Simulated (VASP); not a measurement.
# TePb (Fm-3m) in VASP: a series of runs

One crystal, TePb, is run at these levels: PBE, HSE06; tasks: G0W0 quasiparticle levels, band structure.

Everything below comes from runs of VASP 6.6.1. Logs are shortened: lines on timing, memory, paths and dates and some standing lists are left out, and cuts for length are marked.

**Experimental background.**

From a printed reference work, monograph, for a bulk crystal of TePb at 4.2 K: band gap 0.19 eV (direct).

The runs below are set against these values where they give the same quantity.

## Step 1: Starting point

It takes space group Fm-3m (No. 225, cubic). Conventional cell: a = 6.462 Å, b = 6.462 Å, c = 6.462 Å, α = 90.00°, β = 90.00°, γ = 90.00°. Pb (site symmetry m-3m) is surrounded by 6 Te at 3.23 Å. Te (site symmetry m-3m) is surrounded by 6 Pb at 3.23 Å.

## Step 2: G0W0 quasiparticle levels, PBE

The input, POSCAR:

```
TePb
1.0
    0.0000000000      3.2310000000      3.2310000000
    3.2310000000      0.0000000000      3.2310000000
    3.2310000000      3.2310000000      0.0000000000
Pb Te
1 1
Direct
    0.0000000000      0.0000000000      0.0000000000
    0.5000000000      0.5000000000      0.5000000000
```

The input, INCAR.step1:

```
PREC = Accurate
ENCUT = 450
EDIFF = 1E-8
ISMEAR = 0
SIGMA = 0.01
LREAL = F
LASPH = T
NELM = 80
ALGO = Normal
LWAVE = T
LCHARG = F
GGA = PE
```

The input, INCAR.step2:

```
PREC = Accurate
ENCUT = 450
EDIFF = 1E-8
ISMEAR = 0
SIGMA = 0.01
LREAL = F
LASPH = T
NELM = 1
ALGO = Exact
LWAVE = T
LCHARG = F
GGA = PE
NBANDS = 238
LOPTICS = T
ISTART = 1
```

The input, INCAR.step3:

```
PREC = Accurate
ENCUT = 450
EDIFF = 1E-8
ISMEAR = 0
SIGMA = 0.01
LREAL = F
LASPH = T
ALGO = EVGW0
LWAVE = F
LCHARG = F
GGA = PE
NELMGW = 1
NBANDS = 238
ENCUTGW = 130
NOMEGA = 50
PRECFOCK = Fast
ISTART = 1
NBANDSGW = 19
```

The input, KPOINTS:

```
Automatic mesh
0
Gamma
  4 4 4
```

Potentials or basis: VASP PAW PBE potentials, release 64 (Pb_d_GW, Te_GW).

On the command line:

```
$ cat potpaw_PBE.64/Pb_d_GW/POTCAR potpaw_PBE.64/Te_GW/POTCAR > POTCAR
$ cp INCAR.step1 INCAR
$ mpirun -np 1 vasp_std > vasp.out
$ cp INCAR.step2 INCAR
$ mpirun -np 1 vasp_std > vasp.out
$ cp INCAR.step3 INCAR
$ mpirun -np 1 vasp_std > vasp.out
```

OUTCAR:

```text
PREC = Accurate
   ENCUT = 450
   EDIFF = 1E-8
   ISMEAR = 0
   LREAL = F
   LASPH = T
   GGA = PE
   NELMGW = 1
   ENCUTGW = 130
   PRECFOCK = Fast
   ISTART = 1

 ion  position               nearest neighbor table
   1  0.000  0.000  0.000-   2 3.23   2 3.23   2 3.23   2 3.23   2 3.23   2 3.23
   2  0.500  0.500  0.500-   1 3.23   1 3.23   1 3.23   1 3.23   1 3.23   1 3.23

  LATTYP: Found a face centered cubic cell.
 ALAT       =     6.4620000000

  Lattice vectors:

 A1 = (   0.0000000000,   3.2310000000,   3.2310000000)
 A2 = (   3.2310000000,   0.0000000000,   3.2310000000)
 A3 = (   3.2310000000,   3.2310000000,   0.0000000000)

Analysis of symmetry for initial positions (statically):
=====================================================================
 Subroutine PRICEL returns:
 Original cell was already a primitive cell.

 Routine SETGRP: Setting up the symmetry group for a
 face centered cubic supercell.

 Subroutine GETGRP returns: Found 48 space group operations
 (whereof 48 operations were pure point group operations)
 out of a pool of 48 trial point group operations.

The static configuration has the point symmetry O_h .

Analysis of symmetry for dynamics (positions and initial velocities):
=====================================================================
 Subroutine PRICEL returns:
 Original cell was already a primitive cell.

 Routine SETGRP: Setting up the symmetry group for a
 face centered cubic supercell.

 Subroutine GETGRP returns: Found 48 space group operations
 (whereof 48 operations were pure point group operations)
 out of a pool of 48 trial point group operations.

The dynamic configuration has the point symmetry O_h .

 Subroutine INISYM returns: Found 48 space group operations
 (whereof 48 operations are pure point group operations),
 and found     1 'primitive' translations

----------------------------------------------------------------------------------------

                                     Primitive cell

  volume of cell :      67.4592

  direct lattice vectors                    reciprocal lattice vectors
     0.000000000  3.231000000  3.231000000    -0.154750851  0.154750851  0.154750851
     3.231000000  0.000000000  3.231000000     0.154750851 -0.154750851  0.154750851
     3.231000000  3.231000000  0.000000000     0.154750851  0.154750851 -0.154750851

  length of vectors
     4.569324020  4.569324020  4.569324020     0.268036337  0.268036337  0.268036337

  position of ions in fractional coordinates (direct lattice)
     0.000000000  0.000000000  0.000000000
     0.500000000  0.500000000  0.500000000

  ion indices of the primitive-cell ions
   primitive index   ion index
                 1           1
                 2           2

----------------------------------------------------------------------------------------

 KPOINTS: Automatic mesh

Automatic generation of k-mesh.
 Grid dimensions read from file:
 generate k-points for:    4    4    4

 Generating k-lattice:

  Cartesian coordinates                     Fractional coordinates (reciprocal lattice)
    -0.038687713  0.038687713  0.038687713     0.250000000  0.000000000  0.000000000
     0.038687713 -0.038687713  0.038687713     0.000000000  0.250000000  0.000000000
     0.038687713  0.038687713 -0.038687713     0.000000000  0.000000000  0.250000000

  Length of vectors
     0.067009084  0.067009084  0.067009084

  Shift w.r.t. Gamma in fractional coordinates (k-lattice)
     0.000000000  0.000000000  0.000000000

 Subroutine IBZKPT returns following result:
 ===========================================

 Found      8 irreducible k-points:

 Following reciprocal coordinates:
            Coordinates               Weight
  0.000000  0.000000  0.000000      1.000000
  0.250000  0.000000  0.000000      8.000000
  0.500000  0.000000  0.000000      4.000000
  0.250000  0.250000  0.000000      6.000000
  0.500000  0.250000  0.000000     24.000000
 -0.250000  0.250000  0.000000     12.000000
  0.500000  0.500000  0.000000      3.000000
 -0.250000  0.500000  0.250000      6.000000
   k-points           NKPTS =      8   k-points in BZ     NKDIM =     64   number of bands    NBANDS=    238
   number of dos      NEDOS =    301   number of ions     NIONS =      2
   total plane-waves  NPLWV =  32768
   dimension x,y,z NGX =    32 NGY =   32 NGZ =   32
   dimension x,y,z NGXF=    64 NGYF=   64 NGZF=   64
   ions per type =               1   1
   NGX,Y,Z   is equivalent  to a cutoff of  11.64, 11.64, 11.64 a.u.
   NGXF,Y,Z  is equivalent  to a cutoff of  23.29, 23.29, 23.29 a.u.
 SYSTEM =  unknown system
   PREC   = accura    normal or accurate (medium, high low for compatibility)
   ISTART =      1    job   : 0-new  1-cont  2-samecut
   ICHARG =      0    charge: 1-file 2-atom 10-const
   ISPIN  =      1    spin polarized calculation?
   LNONCOLLINEAR =      F non collinear calculations
   LSORBIT =      F    spin-orbit coupling
   LASPH  =      T    aspherical Exc in radial PAW
   ENCUT  =  450.0 eV  33.07 Ry    5.75 a.u.   7.90  7.90  7.90*2*pi/ulx,y,z
   NELM   =     60;   NELMIN=  2; NELMDL=  0     # of ELM steps
   EDIFF  = 0.1E-07   stopping-criterion for ELM
   LREAL  =      F    real-space projection
   EDIFFG = 0.1E-06   stopping-criterion for IOM
   NSW    =      0    number of steps for IOM
   IBRION =     -1    ionic relax: 0-MD 1-quasi-New 2-CG
   NFREE  =      0    steps in history (QN), initial steepest desc. (CG)
   ISIF   =      0    stress and relaxation
   ISYM   =      3    0-nonsym 1-usesym 2-fastsym
   POTIM  = 0.5000    time-step for ionic-motion
   TEBEG  =    0.0;   TEEND  =   0.0 temperature during run
   PSTRESS=    0.0 pullay stress
   NELECT =      22.0000    total number of electrons
   NUPDOWN=      -1.0000    fix difference up-down
   EMIN   =  10.00;   EMAX   =-10.00  energy-range for DOS
   EFERMI =   0.00;   METHOD = LEGACY
   ISMEAR =     0;   SIGMA  =   0.01  broadening in eV -4-tet -1-fermi 0-gaus
   EFERMI_NEDOS =   21; number of points for ismear=-14 and -15
   IALGO  =     38    algorithm
   IMIX   =      4    mixing-type and parameters
     AMIX     =   0.40;   BMIX     =  1.00
     AMIX_MAG =   1.60;   BMIX_MAG =  1.00
  volume/ion in A,a.u.               =      33.73       227.62
  Fermi-wavevector in a.u.,A,eV,Ry     =   1.126857  2.129451 17.276766  1.269806
  Thomas-Fermi vector in A             =   2.263541
   LORBIT       =      0    0 simple, 1 ext, 2 COOP (PROOUT), +10 PAW based schemes
   GGA     = PE    functional components
   LHFCALC =     T    Hartree Fock is set to
   PRECFOCK=fast      Normal, Fast or Accurate (Low or Medium for compatibility)
   ENCUT4O =  -1.0   cutoff for four orbital integrals eV
   NKREDX  =     1    reduce k-point grid by
   NKREDY  =     1    reduce k-point grid by
   NKREDZ  =     1    reduce k-point grid by
   AEXX    =    1.0000 exact exchange contribution
   HFSCREEN=    0.0000 screening length (either q_TF or 0.3 A-1)
   HFSCREENC=   0.0000 screening length for correlation (either q_TF or 0.3 A-1)
   ENCUTFOCK=  -1.0 apply spherical cutoff to Coloumb kernel
   IVDW    =     0    specifies the selected vdW correction
   LEPSILON=     F    determine dielectric tensor
   LRPA    =     F    only Hartree local field effects (RPA)
   LRPAFORCE           =     F    calculate RPA forces
   ENCUTGW             = 130.0    cutoff for response function in eV
   ENCUTGWSOFT         = 104.0    soft cutoff for Coulomb kernel in GW response function in eV
   ENCUTLF             =  -1.0    cutoff for local field effects
   NELMGW              =     1    number of iterations in solving QP/BSE equation
   NELMHF              =     1    number of iterations in the inner HF iteration
   NKREDLFX            =     1    NKREDLFY  =   1   NKREDLFZ  =   1
 non-spin polarized calculation
 Gauss-broadening in eV      SIGMA  =   0.01
  energy-cutoff  :      450.00
  volume of cell :       67.46
 maximum number of plane-waves:      1476
  NGX = 18; NGY = 18; NGZ = 18
   NGX = 15   NGY = 15   NGZ = 15
 maximum number of plane-waves:       259
 NGX is ok and might be reduce to    18

 QP shifts <psi_nk| G(iteration)W_0 |psi_nk>: iteration 1
 for sc-GW calculations column KS-energies equals QP-energies in previous step
 and V_xc(KS)=  KS-energies - (<T + V_ion + V_H > + <T+V_H+V_ion>^1  + <V_x>^1)

 k-point   1 :       0.0000    0.0000    0.0000
  band No.  KS-energies  QP-energies   sigma(KS)   V_xc(KS)     V^pw_x(r,r')   Z            occupation Imag(sigma)

      1    -135.3384    -162.0276     -28.8666       5.4622     -36.1566       0.7775       2.0000       1.6442
      2     -12.6490     -21.2667     -20.7887      -9.8804     -25.3084       0.7900       2.0000       1.1613
      3     -12.6490     -21.2667     -20.7887      -9.8804     -25.3084       0.7900       2.0000       1.1613
      4     -12.6394     -21.2692     -20.7623      -9.8489     -25.2352       0.7908       2.0000       1.1389
      5     -12.6394     -21.2692     -20.7623      -9.8489     -25.2352       0.7908       2.0000       1.1389
      6     -12.6394     -21.2692     -20.7623      -9.8489     -25.2352       0.7908       2.0000       1.1389
[... 11 lines left out ...]
     18      11.3941      11.6872      -6.1015      -6.4531      -1.8165       0.8337       0.0000      -0.8789
     19      11.6329      11.8621      -7.7082      -7.9811      -3.4959       0.8397       0.0000      -0.8592

 k-point   2 :       0.2500    0.0000    0.0000
  band No.  KS-energies  QP-energies   sigma(KS)   V_xc(KS)     V^pw_x(r,r')   Z            occupation Imag(sigma)

      1    -135.3382    -162.0357     -28.8665       5.4631     -36.1565       0.7777       2.0000       1.6441
      2     -12.6562     -21.2783     -20.7775      -9.8779     -25.2983       0.7910       2.0000       1.1680
      3     -12.6562     -21.2783     -20.7775      -9.8779     -25.2983       0.7910       2.0000       1.1680
      4     -12.6382     -21.2719     -20.7632      -9.8488     -25.2364       0.7910       2.0000       1.1399
      5     -12.6311     -21.2654     -20.7787      -9.8541     -25.2533       0.7904       2.0000       1.1384
      6     -12.6311     -21.2654     -20.7787      -9.8541     -25.2533       0.7904       2.0000       1.1384
[... 11 lines left out ...]
     18      14.3302      14.7375      -7.6158      -8.0978      -3.0090       0.8451       0.0000      -1.1402
     19      14.7696      15.1836      -8.6948      -9.1873      -3.9405       0.8405       0.0000      -1.1865
[... 96 lines left out ...]
      1    -135.3377    -162.0311     -28.8661       5.4656     -36.1559       0.7775       2.0000       1.6441
      2     -12.7121     -21.2344     -20.6364      -9.8873     -25.2077       0.7928       2.0000       1.2210
      3     -12.6494     -21.2728     -20.7418      -9.8441     -25.2173       0.7913       2.0000       1.1426
      4     -12.6377     -21.2670     -20.8058      -9.8837     -25.3242       0.7901       2.0000       1.1604
      5     -12.6133     -21.2554     -20.8031      -9.8574     -25.2726       0.7895       2.0000       1.1342
      6     -12.6133     -21.2554     -20.8031      -9.8574     -25.2726       0.7895       2.0000       1.1342
[... 11 lines left out ...]
     18      15.0772      15.5399      -7.7979      -8.3472      -3.0859       0.8423       0.0000      -1.1612
     19      15.5851      16.2751      -7.2122      -8.0416      -2.3471       0.8320       0.0000      -1.1219

 k-point   8 :      -0.2500    0.5000    0.2500
  band No.  KS-energies  QP-energies   sigma(KS)   V_xc(KS)     V^pw_x(r,r')   Z            occupation Imag(sigma)

      1    -135.3380    -162.0277     -28.8662       5.4637     -36.1562       0.7774       2.0000       1.6441
      2     -12.6936     -21.2470     -20.6786      -9.8864     -25.2367       0.7926       2.0000       1.2055
      3     -12.6507     -21.2766     -20.7896      -9.8827     -25.3142       0.7909       2.0000       1.1711
      4     -12.6320     -21.2683     -20.7716      -9.8506     -25.2440       0.7908       2.0000       1.1383
      5     -12.6320     -21.2683     -20.7716      -9.8506     -25.2440       0.7908       2.0000       1.1383
      6     -12.6133     -21.2559     -20.8034      -9.8574     -25.2728       0.7896       2.0000       1.1342
[... 11 lines left out ...]
     18      15.2296      15.7486      -8.4944      -9.1121      -3.7767       0.8402       0.0000      -1.1415
     19      15.8790      16.5783      -7.9298      -8.7633      -3.0937       0.8390       0.0000      -1.2270
```

It took 5.7 min on 1 thread of Intel Xeon 6975P-C (Granite Rapids), shared host; peak memory 0.68 GiB.

What came out:

| Quantity | Value |
| --- | --- |
| Band gap on the k mesh, mean-field level | 0.73 eV, direct |
| Quasiparticle gap | 1.66 eV |
| Least direct quasiparticle gap | 1.66 eV |

Caveat: the k mesh is coarse (spacing up to 0.42 Å⁻¹), so the values aren't converged; screening cutoff and mesh are small and nothing is extrapolated, so the quasiparticle values aren't converged; spin-orbit coupling is left out, which as a rule narrows the gap of such compounds by several tenths of an eV. A k mesh can miss the band edges.

## Step 3: Band structure, HSE06

POSCAR is that of step 2.

The input, INCAR.step1:

```
SYSTEM = TePb
ALGO = Normal ; EDIFF = 1E-5
ENCUT = 520 ; GGA = PE
ISIF = 2 ; ISMEAR = 0
LASPH = .True. ; LCHARG = .False.
LREAL = .False. ; LWAVE = .True.
NBANDS = 17 ; NELM = 100
PREC = Accurate ; SIGMA = 0.02
```

The input, INCAR.step2:

```
SYSTEM = TePb
ALGO = Normal ; EDIFF = 1E-6
ENCUT = 520 ; GGA = PE
HFSCREEN = 0.2 ; ISIF = 2
ISMEAR = 0 ; ISTART = 1
LASPH = .True. ; LCHARG = .False.
LHFCALC = .True. ; LREAL = .False.
LWAVE = .False. ; NBANDS = 17
NELM = 100 ; PREC = Accurate
PRECFOCK = Fast ; SIGMA = 0.02
```

The input, KPOINTS:

```
k-points
0
Gamma
  6 6 6
  0 0 0
```

The input, KPOINTS_OPT:

```
path GXWKGLUWLK,UX
8
line-mode
reciprocal
 0.0000000000  0.0000000000  0.0000000000  G
 0.5000000000  0.0000000000  0.5000000000  X

 0.5000000000  0.0000000000  0.5000000000  X
 0.5000000000  0.2500000000  0.7500000000  W

 0.5000000000  0.2500000000  0.7500000000  W
 0.3750000000  0.3750000000  0.7500000000  K

 0.3750000000  0.3750000000  0.7500000000  K
 0.0000000000  0.0000000000  0.0000000000  G

 0.0000000000  0.0000000000  0.0000000000  G
 0.5000000000  0.5000000000  0.5000000000  L

 0.5000000000  0.5000000000  0.5000000000  L
 0.6250000000  0.2500000000  0.6250000000  U

 0.6250000000  0.2500000000  0.6250000000  U
 0.5000000000  0.2500000000  0.7500000000  W

 0.5000000000  0.2500000000  0.7500000000  W
 0.5000000000  0.5000000000  0.5000000000  L

 0.5000000000  0.5000000000  0.5000000000  L
 0.3750000000  0.3750000000  0.7500000000  K

 0.6250000000  0.2500000000  0.6250000000  U
 0.5000000000  0.0000000000  0.5000000000  X
```

Potentials or basis: VASP PAW PBE potentials, release 64 (Pb_d, Te).

On the command line:

```
$ cat potpaw_PBE.64/Pb_d/POTCAR potpaw_PBE.64/Te/POTCAR > POTCAR
$ cp INCAR.step1 INCAR
$ mpirun -np 1 vasp_std > vasp.out
$ cp INCAR.step2 INCAR
$ mpirun -np 1 vasp_std > vasp.out
```

Run time: 78 min. Hardware: 1 thread of Intel Xeon 6975P-C (Granite Rapids), shared host; peak memory 0.4 GiB.

Results (log left out):

| Quantity | Value |
| --- | --- |
| Free energy | -9.0023 eV |
| Pressure | 0.9 GPa |
| Band gap on the k mesh | 1.09 eV, direct |
| Band gap along the path | 1.09 eV, direct |

Levels at the corners of the path, in eV from the valence-band top:
```
point  band 8  band 9  band 10  band 11  band 12  band 13
    Γ   -1.60   -1.60    -1.60     4.77     4.77     4.77
    X   -5.10   -3.20    -3.20     3.71     6.29     6.29
    X   -5.10   -3.20    -3.20     3.71     6.29     6.29
    W   -4.30   -4.30    -0.48     2.10     5.87     5.87
    W   -4.30   -4.30    -0.48     2.10     5.87     5.87
    K   -4.67   -2.64    -2.33     4.12     4.37     5.72
    K   -4.67   -2.64    -2.33     4.12     4.37     5.72
    Γ   -1.60   -1.60    -1.60     4.77     4.77     4.77
    Γ   -1.60   -1.60    -1.60     4.77     4.77     4.77
    L   -1.12   -1.12     0.00     1.09     1.65     1.65
    L   -1.12   -1.12     0.00     1.09     1.65     1.65
    U   -4.67   -2.64    -2.33     4.12     4.37     5.72
    U   -4.67   -2.64    -2.33     4.12     4.37     5.72
    W   -4.30   -4.30    -0.48     2.10     5.87     5.87
    W   -4.30   -4.30    -0.48     2.10     5.87     5.87
    L   -1.12   -1.12     0.00     1.09     1.65     1.65
    L   -1.12   -1.12     0.00     1.09     1.65     1.65
    K   -4.67   -2.64    -2.33     4.12     4.37     5.72
    U   -4.67   -2.64    -2.33     4.12     4.37     5.72
    X   -5.10   -3.20    -3.20     3.71     6.29     6.29
```

Caveat: the PAW data sets were made with another functional, which shifts forces and pressure a little; spin-orbit coupling is left out, which as a rule narrows the gap of such compounds by several tenths of an eV.

## Step 4: Comparison with measurements

Step 3. A measured gap of TePb is 0.19 eV (direct; 4.2 K; a printed reference work, monograph); the calculated 1.09 eV misses it by +0.90 eV. Spin-orbit coupling on Pb, Te is left out. The value is that of HSE06, without temperature or zero-point motion.

Follow-up:

There is a warning in the output of one of the VASP runs behind these results (TePb, GW on PBE, 4×4×4 mesh):

```
Automatic setting of frequency mesh for GW failed. Frequency mesh
properly not suitable for determining QP energies. Consider
increasing number of kpoints.
```

The frequency grid, with NOMEGA = 50 and OMEGAMAX left to VASP, is too coarse for a Kohn–Sham gap of 0.73 eV. The warning speaks of k-points, but it appears when OMEGAMAX/NOMEGA is more than about half the Kohn–Sham gap, and a denser frequency grid ends it on the same k mesh.

The run was repeated with these lines in the INCAR, and nothing else changed:

```
NOMEGA = 96
OMEGAMAX = 30
```

The warning no longer appears. A third run, with NOMEGA = 192, tests whether that is enough.

|  | first run | second run | third run |
| --- | --- | --- | --- |
| quasiparticle gap (eV) | 1.66 | 1.08 | 1.06 |

The coarse grid made the gap 0.58 eV wider than the second run's. Refining further moves it by only 0.02 eV, so about 1.06 eV is the value to keep from these settings. The k mesh, the bands and the response cutoff are unchanged, so this says nothing about their convergence.

All runs used VASP 6.6.1, the later ones in a build with local bug fixes that don't change this comparison. The second took 6.4 min on one core of an Intel Xeon 6975P-C, on a shared host.
